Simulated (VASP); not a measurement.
Al5Cu:

```xyz
6
Lattice="2.7841 0.0000 0.0000 -1.3921 2.4111 0.0000 0.0000 0.0000 13.5376" Properties=species:S:1:pos:R:3 pbc="T T T"
Al    0.0000    1.6074   11.2813
Al    0.0000    1.6074    2.2563
Al    1.3921    0.8037    0.0000
Al    1.3921    0.8037    4.5125
Al    1.3921    0.8037    9.0251
Cu    0.0000    1.6074    6.7688
```

```yaml
Program: VASP 6.6.1
Task: relaxation of cell and atoms
Functional: PBE
Potentials_or_basis: VASP PAW PBE potentials, release 64 (Al, Cu)
Cutoff: 600 eV
k_mesh: 6 × 6 × 2
Occupations: gaussian, width 0.1 eV
Spin: no spin polarisation
```

At the start: pressure 3.7 GPa; volume 15.15 Å³/atom.

**Question.** How do energy, volume and symmetry change on relaxing?

**Answer.** Over 11 steps the energy falls by 39.5 meV/atom and the volume is 15.85 Å³/atom (+4.6 %); space group P-6m2 (No. 187, to 0.1 Å) before and after.

The path:
```tsv
step	energy change (eV)	largest force (eV/Å)	pressure (GPa)	volume (Å³)
1	0.0000	0.7935	3.68	90.88
2	-0.1033	0.5980	-0.55	95.53
3	-0.1075	0.5602	-1.42	96.61
4	-0.1568	0.4213	-0.95	95.98
5	-0.2188	0.2760	0.85	94.15
6	-0.2193	0.2691	0.64	94.32
7	-0.2306	0.1638	-0.31	95.40
8	-0.2312	0.1412	-0.50	95.70
9	-0.2365	0.0531	0.04	94.95
10	-0.2369	0.0403	0.22	94.72
11	-0.2373	0.0091	-0.11	95.10
```

Final structure:
```
Al Cu
1.0
     2.83848    0.00000    0.00000
    -1.41924    2.45820    0.00000
     0.00000    0.00000   13.62897
Al Cu
5 1
Direct
  0.33333 0.66667 0.82385
  0.33333 0.66667 0.17615
  0.66667 0.33333 0.00000
  0.66667 0.33333 0.34862
  0.66667 0.33333 0.65138
  0.33333 0.66667 0.50000
```

Caveat: the k points lie up to 0.43 Å⁻¹ apart in the final cell; the highest band isn't always empty, so the run may have too few bands.

Cost: the PBE cell relaxation behind this (6 atoms in its input) needed 6 min of wall time on one MPI rank of Intel Xeon 8259CL. Launch command: `mpirun -np 1 vasp_std > vasp.out`. The host was shared with other jobs, which can slow a run.

Refining the calculation:

There is a warning in the output of the VASP run above:

```
Your highest band is occupied at some k-points! Unless you are
performing a calculation for an insulator or semiconductor, without
unoccupied bands, you have included TOO FEW BANDS!! Please increase
the parameter NBANDS in file INCAR to ensure that the highest band
is unoccupied at all k-points. It is always recommended to include
a few unoccupied bands to accelerate the convergence of
molecular-dynamics runs (even for insulators or semiconductors),
since the presence of unoccupied bands improves wavefunction
prediction and helps to suppress 'band-crossings'.
```

With 17 bands the highest one wasn't always empty. A run without an empty band can't tell whether further states should be occupied, and if they should, its results are off.

The run was repeated with this line in the INCAR, and nothing else changed:

```
NBANDS = 24
```

The warning no longer appears.

|  | first run | second run |
| --- | --- | --- |
| energy per atom, σ → 0 (eV) | -3.7642 | -3.7664 |
| relaxed volume per atom (Å³) | 15.85 | 15.82 |
| relaxed length of the first cell vector (Å) | 2.838 | 2.861 |
| relaxed length of the third cell vector (Å) | 13.629 | 13.390 |

With the change the energy per atom falls by 0.0022 eV. As far as this setting goes, the second run's values are the better ones. The other settings and the input cell are as before, and weren't tested.

Both runs used VASP 6.6.1, the later one in a build with local bug fixes that don't change this comparison. The second took 294 s on one core of an Intel Xeon 6975P-C, on a shared host.
